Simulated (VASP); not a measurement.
# Ir3Ru4 (Pm-3m) in VASP: notebook

Ir3Ru4 is run at these levels: PBE; tasks: single point, relaxation of cell and atoms.

All numbers are computed with VASP 6.6.1; they aren't measurements. Logs are shortened: lines on timing, memory, paths and dates and some standing lists are left out, and cuts for length are marked.

### Step 1. The cell of the first run

It takes space group Pm-3m (No. 221, cubic). The conventional cell has a = 4.857 Å, b = 4.857 Å, c = 4.857 Å, α = 90.00°, β = 90.00°, γ = 90.00°. Ru (site symmetry 4/mmm) has 4 Ir at 2.43 Å within 3.2 Å. Within 3.2 Å of Ru (site symmetry m-3m) lie 6 Ir at 2.43 Å. Ir (site symmetry 4/mmm) has 6 Ru at 2.43 Å within 3.2 Å.

### Step 2. Single point, PBE

Input file INCAR:

```
SYSTEM = Ir3Ru4
PREC = Accurate ; ENCUT = 520
EDIFF = 1E-6 ; ISMEAR = 0
SIGMA = 0.1 ; LREAL = .False.
LASPH = .True. ; NELM = 80
ALGO = Normal ; ISIF = 2
LWAVE = .False. ; LCHARG = .False.
GGA = PE ; NBANDS = 50
```

Input file KPOINTS:

```
Automatic mesh
0
Gamma
  4 4 4
  0 0 0
```

Input file POSCAR:

```
Ir3Ru4
1.0
    4.8568088200      0.0000000000      0.0000000000
    0.0000000000      4.8568088200      0.0000000000
    0.0000000000      0.0000000000      4.8568088200
Ru Ir
4 3
Direct
    0.5000000000      0.0000000000      0.0000000000
    0.0000000000      0.5000000000      0.0000000000
    0.0000000000      0.0000000000      0.5000000000
    0.5000000000      0.5000000000      0.5000000000
    0.0000000000      0.5000000000      0.5000000000
    0.5000000000      0.0000000000      0.5000000000
    0.5000000000      0.5000000000      0.0000000000
```

Potentials or basis: VASP PAW PBE potentials, release 64 (Ru_pv, Ir).

Started as:

```sh
$ cat potpaw_PBE.64/Ru_pv/POTCAR potpaw_PBE.64/Ir/POTCAR > POTCAR
$ mpirun -np 1 vasp_std > vasp.out
```

OUTCAR:

```text
SYSTEM = Ir3Ru4
   PREC = Accurate
   ENCUT = 520
   EDIFF = 1E-6
   ISMEAR = 0
   LREAL = .False.
   LASPH = .True.
   NELM = 80
   ISIF = 2
   GGA = PE

 ion  position               nearest neighbor table
   1  0.500  0.000  0.000-   6 2.43   7 2.43   6 2.43   7 2.43
   2  0.000  0.500  0.000-   5 2.43   7 2.43   5 2.43   7 2.43
   3  0.000  0.000  0.500-   5 2.43   6 2.43   5 2.43   6 2.43
   4  0.500  0.500  0.500-   5 2.43   6 2.43   7 2.43   7 2.43   6 2.43   5 2.43
   5  0.000  0.500  0.500-   2 2.43   3 2.43   4 2.43   2 2.43   3 2.43   4 2.43
   6  0.500  0.000  0.500-   1 2.43   3 2.43   4 2.43   1 2.43   4 2.43   3 2.43
   7  0.500  0.500  0.000-   1 2.43   2 2.43   4 2.43   4 2.43   1 2.43   2 2.43

  LATTYP: Found a simple cubic cell.
 ALAT       =     4.8568088200

  Lattice vectors:

 A1 = (   4.8568088200,   0.0000000000,   0.0000000000)
 A2 = (   0.0000000000,   4.8568088200,   0.0000000000)
 A3 = (   0.0000000000,   0.0000000000,   4.8568088200)

Analysis of symmetry for initial positions (statically):
=====================================================================
 Subroutine PRICEL returns:
 Original cell was already a primitive cell.

 Routine SETGRP: Setting up the symmetry group for a
 simple cubic supercell.

 Subroutine GETGRP returns: Found 48 space group operations
 (whereof 48 operations were pure point group operations)
 out of a pool of 48 trial point group operations.

The static configuration has the point symmetry O_h .

Analysis of symmetry for dynamics (positions and initial velocities):
=====================================================================
 Subroutine PRICEL returns:
 Original cell was already a primitive cell.

 Routine SETGRP: Setting up the symmetry group for a
 simple cubic supercell.

 Subroutine GETGRP returns: Found 48 space group operations
 (whereof 48 operations were pure point group operations)
 out of a pool of 48 trial point group operations.

The dynamic configuration has the point symmetry O_h .

 Subroutine INISYM returns: Found 48 space group operations
 (whereof 48 operations are pure point group operations),
 and found     1 'primitive' translations

----------------------------------------------------------------------------------------

                                     Primitive cell

  volume of cell :     114.5653

  direct lattice vectors                    reciprocal lattice vectors
     4.856808820  0.000000000  0.000000000     0.205896513  0.000000000  0.000000000
     0.000000000  4.856808820  0.000000000     0.000000000  0.205896513  0.000000000
     0.000000000  0.000000000  4.856808820     0.000000000  0.000000000  0.205896513

  length of vectors
     4.856808820  4.856808820  4.856808820     0.205896513  0.205896513  0.205896513

  position of ions in fractional coordinates (direct lattice)
     0.500000000  0.000000000  0.000000000
     0.000000000  0.500000000  0.000000000
     0.000000000  0.000000000  0.500000000
     0.500000000  0.500000000  0.500000000
     0.000000000  0.500000000  0.500000000
     0.500000000  0.000000000  0.500000000
     0.500000000  0.500000000  0.000000000

  ion indices of the primitive-cell ions
   primitive index   ion index
                 1           1
                 2           2
                 3           3
                 4           4
                 5           5
                 6           6
                 7           7

----------------------------------------------------------------------------------------

 KPOINTS: Automatic mesh

Automatic generation of k-mesh.
 Grid dimensions read from file:
 generate k-points for:    4    4    4

 Generating k-lattice:

  Cartesian coordinates                     Fractional coordinates (reciprocal lattice)
     0.051474128  0.000000000  0.000000000     0.250000000  0.000000000  0.000000000
     0.000000000  0.051474128  0.000000000     0.000000000  0.250000000  0.000000000
     0.000000000  0.000000000  0.051474128     0.000000000  0.000000000  0.250000000

  Length of vectors
     0.051474128  0.051474128  0.051474128

  Shift w.r.t. Gamma in fractional coordinates (k-lattice)
     0.000000000  0.000000000  0.000000000

 Subroutine IBZKPT returns following result:
 ===========================================

 Found     10 irreducible k-points:

 Following reciprocal coordinates:
            Coordinates               Weight
  0.000000  0.000000  0.000000      1.000000
  0.250000  0.000000  0.000000      6.000000
  0.500000  0.000000  0.000000      3.000000
  0.250000  0.250000  0.000000     12.000000
  0.500000  0.250000  0.000000     12.000000
  0.500000  0.500000  0.000000      3.000000
  0.250000  0.250000  0.250000      8.000000
  0.500000  0.250000  0.250000     12.000000
  0.500000  0.500000  0.250000      6.000000
  0.500000  0.500000  0.500000      1.000000
   k-points           NKPTS =     10   k-points in BZ     NKDIM =     10   number of bands    NBANDS=     50
   number of dos      NEDOS =    301   number of ions     NIONS =      7
   total plane-waves  NPLWV =  46656
   dimension x,y,z NGX =    36 NGY =   36 NGZ =   36
   dimension x,y,z NGXF=    72 NGYF=   72 NGZF=   72
   ions per type =               4   3
   NGX,Y,Z   is equivalent  to a cutoff of  12.32, 12.32, 12.32 a.u.
   NGXF,Y,Z  is equivalent  to a cutoff of  24.65, 24.65, 24.65 a.u.
 SYSTEM =  Ir3Ru4
   PREC   = accura    normal or accurate (medium, high low for compatibility)
   ISTART =      0    job   : 0-new  1-cont  2-samecut
   ICHARG =      2    charge: 1-file 2-atom 10-const
   ISPIN  =      1    spin polarized calculation?
   LNONCOLLINEAR =      F non collinear calculations
   LSORBIT =      F    spin-orbit coupling
   LASPH  =      T    aspherical Exc in radial PAW
   ENCUT  =  520.0 eV  38.22 Ry    6.18 a.u.   9.03  9.03  9.03*2*pi/ulx,y,z
   NELM   =     80;   NELMIN=  2; NELMDL= -5     # of ELM steps
   EDIFF  = 0.1E-05   stopping-criterion for ELM
   LREAL  =      F    real-space projection
[... 7 lines left out ...]
   TEBEG  =    0.0;   TEEND  =   0.0 temperature during run
   PSTRESS=    0.0 pullay stress
   NELECT =      83.0000    total number of electrons
   NUPDOWN=      -1.0000    fix difference up-down
   EMIN   =  10.00;   EMAX   =-10.00  energy-range for DOS
   EFERMI =   0.00;   METHOD = LEGACY
   ISMEAR =     0;   SIGMA  =   0.10  broadening in eV -4-tet -1-fermi 0-gaus
   EFERMI_NEDOS =   21; number of points for ismear=-14 and -15
   IALGO  =     38    algorithm
   IMIX   =      4    mixing-type and parameters
     AMIX     =   0.40;   BMIX     =  1.00
     AMIX_MAG =   1.60;   BMIX_MAG =  1.00
  volume/ion in A,a.u.               =      16.37       110.45
  Fermi-wavevector in a.u.,A,eV,Ry     =   1.470336  2.778532 29.414262  2.161887
  Thomas-Fermi vector in A             =   2.585605
   LORBIT       =      0    0 simple, 1 ext, 2 COOP (PROOUT), +10 PAW based schemes
   GGA     = PE    functional components
   LHFCALC =     F    Hartree Fock is set to
   AEXX    =    0.0000 exact exchange contribution
   IVDW    =     0    specifies the selected vdW correction
   LEPSILON=     F    determine dielectric tensor
   LRPA    =     F    only Hartree local field effects (RPA)
 non-spin polarized calculation
 Gauss-broadening in eV      SIGMA  =   0.10
  energy-cutoff  :      520.00
  volume of cell :      114.57
 maximum number of plane-waves:      3136
   NGX = 19   NGY = 19   NGZ = 19

 number of electron      83.0000045 magnetization

 Free energy of the ion-electron system (eV)
  ---------------------------------------------------
  ext. energy  EPLUGINS =         0.00000000
  ---------------------------------------------------
  free energy    TOTEN  =       -53.30693370 eV

  energy without entropy =      -53.25409878  energy(sigma->0) =      -53.28051624

 E-fermi :   9.2252     XC(G=0): -12.7664

 val. band max:        9.2225732165   @ k =   0.5000   0.5000   0.2500
 cond. band min:       9.2628842916   @ k =   0.2500   0.2500   0.0000
 fundamental gap:      0.0403110751
 Fermi energy:         9.2251701419

 k-point     1 :       0.0000    0.0000    0.0000
  band No.  band energies     occupation
      1     -33.6831      2.00000
      2     -33.6831      2.00000
      3     -33.6831      2.00000
      4     -33.5929      2.00000
      5     -33.5929      2.00000
      6     -33.5929      2.00000
[... 42 lines left out ...]
     49      13.5337      0.00000
     50      13.6808      0.00000

 k-point     2 :       0.2500    0.0000    0.0000
  band No.  band energies     occupation
      1     -33.6986      2.00000
      2     -33.6821      2.00000
      3     -33.6821      2.00000
      4     -33.6126      2.00000
      5     -33.6083      2.00000
      6     -33.5936      2.00000
[... 42 lines left out ...]
     49      11.3126      0.00000
     50      11.3201      0.00000

 k-point     3 :       0.5000    0.0000    0.0000
  band No.  band energies     occupation
      1     -33.7139      2.00000
      2     -33.6812      2.00000
      3     -33.6812      2.00000
      4     -33.6323      2.00000
      5     -33.6262      2.00000
      6     -33.5950      2.00000
[... 42 lines left out ...]
     49      12.4467      0.00000
     50      12.4467      0.00000

 k-point     4 :       0.2500    0.2500    0.0000
  band No.  band energies     occupation
      1     -33.7008      2.00000
      2     -33.6978      2.00000
      3     -33.6812      2.00000
      4     -33.6201      2.00000
      5     -33.6111      2.00000
      6     -33.6086      2.00000
[... 257 lines left out ...]
 k-point     9 :       0.5000    0.5000    0.2500
  band No.  band energies     occupation
      1     -33.7217      2.00000
      2     -33.7217      2.00000
      3     -33.7043      2.00000
      4     -33.6405      2.00000
      5     -33.6297      2.00000
      6     -33.6297      2.00000
[... 42 lines left out ...]
     49       9.6500      0.00000
     50       9.6500      0.00000

 k-point    10 :       0.5000    0.5000    0.5000
  band No.  band energies     occupation
      1     -33.7253      2.00000
      2     -33.7253      2.00000
      3     -33.7253      2.00000
      4     -33.6376      2.00000
      5     -33.6376      2.00000
      6     -33.6376      2.00000
[... 42 lines left out ...]
     49       8.8438      2.00000
     50       8.8438      2.00000

------------------------ aborting loop because EDIFF is reached ----------------------------------------

  FORCE on cell =-STRESS in cart. coord.  units (eV):
  Direction    XX          YY          ZZ          XY          YZ          ZX
  --------------------------------------------------------------------------------------
  -------------------------------------------------------------------------------------
  Total       15.9915088     15.9915088     15.9915088     -0.0000000      0.0000000     -0.0000000
  in kB      223.6387204    223.6387204    223.6387204     -0.0000000      0.0000000     -0.0000000
  external PRESSURE =     223.6387204 kB  Pullay stress =       0.0000000 kB

 VOLUME and BASIS-vectors are now :
 -----------------------------------------------------------------------------
  energy-cutoff  :      520.00
  volume of cell :      114.57
      direct lattice vectors                 reciprocal lattice vectors
     4.856808820  0.000000000  0.000000000     0.205896513  0.000000000  0.000000000
     0.000000000  4.856808820  0.000000000     0.000000000  0.205896513  0.000000000
     0.000000000  0.000000000  4.856808820     0.000000000  0.000000000  0.205896513

 POSITION                                       TOTAL-FORCE (eV/Angst)
 -----------------------------------------------------------------------------------
      2.42840      0.00000      0.00000         0.000000      0.000000      0.000000
      0.00000      2.42840      0.00000         0.000000      0.000000      0.000000
      0.00000      0.00000      2.42840         0.000000      0.000000      0.000000
      2.42840      2.42840      2.42840         0.000000      0.000000      0.000000
      0.00000      2.42840      2.42840         0.000000      0.000000      0.000000
      2.42840      0.00000      2.42840         0.000000      0.000000      0.000000
      2.42840      2.42840      0.00000         0.000000      0.000000      0.000000
 -----------------------------------------------------------------------------------
    total drift:                                0.000000      0.000000     -0.000000

  FREE ENERGIE OF THE ION-ELECTRON SYSTEM (eV)
  ---------------------------------------------------
  free  energy   TOTEN  =       -53.3069337007 eV

  energy  without entropy=      -53.2540987773  energy(sigma->0) =      -53.28051624
```

It took 52 s on 1 thread of Intel Xeon Platinum 8259CL at 2.50GHz (Skylake/Cascade Lake), shared host; peak memory 0.22 GiB.

What came out:

```
Free energy : -53.3069 eV
Pressure    : 22.4 GPa
```

Caveat: the bands computed are all filled at some k points, so no gap is given; spin-orbit coupling is left out, which moves the levels of the heavy elements.

[end of part 1 of 2]

Refining the calculation:

There is a warning in the output of one of the VASP runs behind these results (Ir3Ru4, PBE, 4×4×4 mesh):

```
Your highest band is occupied at some k-points! Unless you are
performing a calculation for an insulator or semiconductor, without
unoccupied bands, you have included TOO FEW BANDS!! Please increase
the parameter NBANDS in file INCAR to ensure that the highest band
is unoccupied at all k-points. It is always recommended to include
a few unoccupied bands to accelerate the convergence of
molecular-dynamics runs (even for insulators or semiconductors),
since the presence of unoccupied bands improves wavefunction
prediction and helps to suppress 'band-crossings'.
```

With 50 bands the highest one wasn't always empty. A run without an empty band can't tell whether further states should be occupied, and if they should, its results are off.

So the calculation was run again with this line in the INCAR, and nothing else changed:

```
NBANDS = 70
```

The warning no longer appears.

|  | first run | second run |
| --- | --- | --- |
| energy per atom, σ → 0 (eV) | -7.6115 | -7.6115 |
| pressure (GPa) | 22.36 | 22.36 |

Here the values hardly move, which could only be known by checking.

Both runs used VASP 6.6.1, the later one in a build with local bug fixes. The second took 69 s on one core of an Intel Xeon 6975P-C, on a shared host.
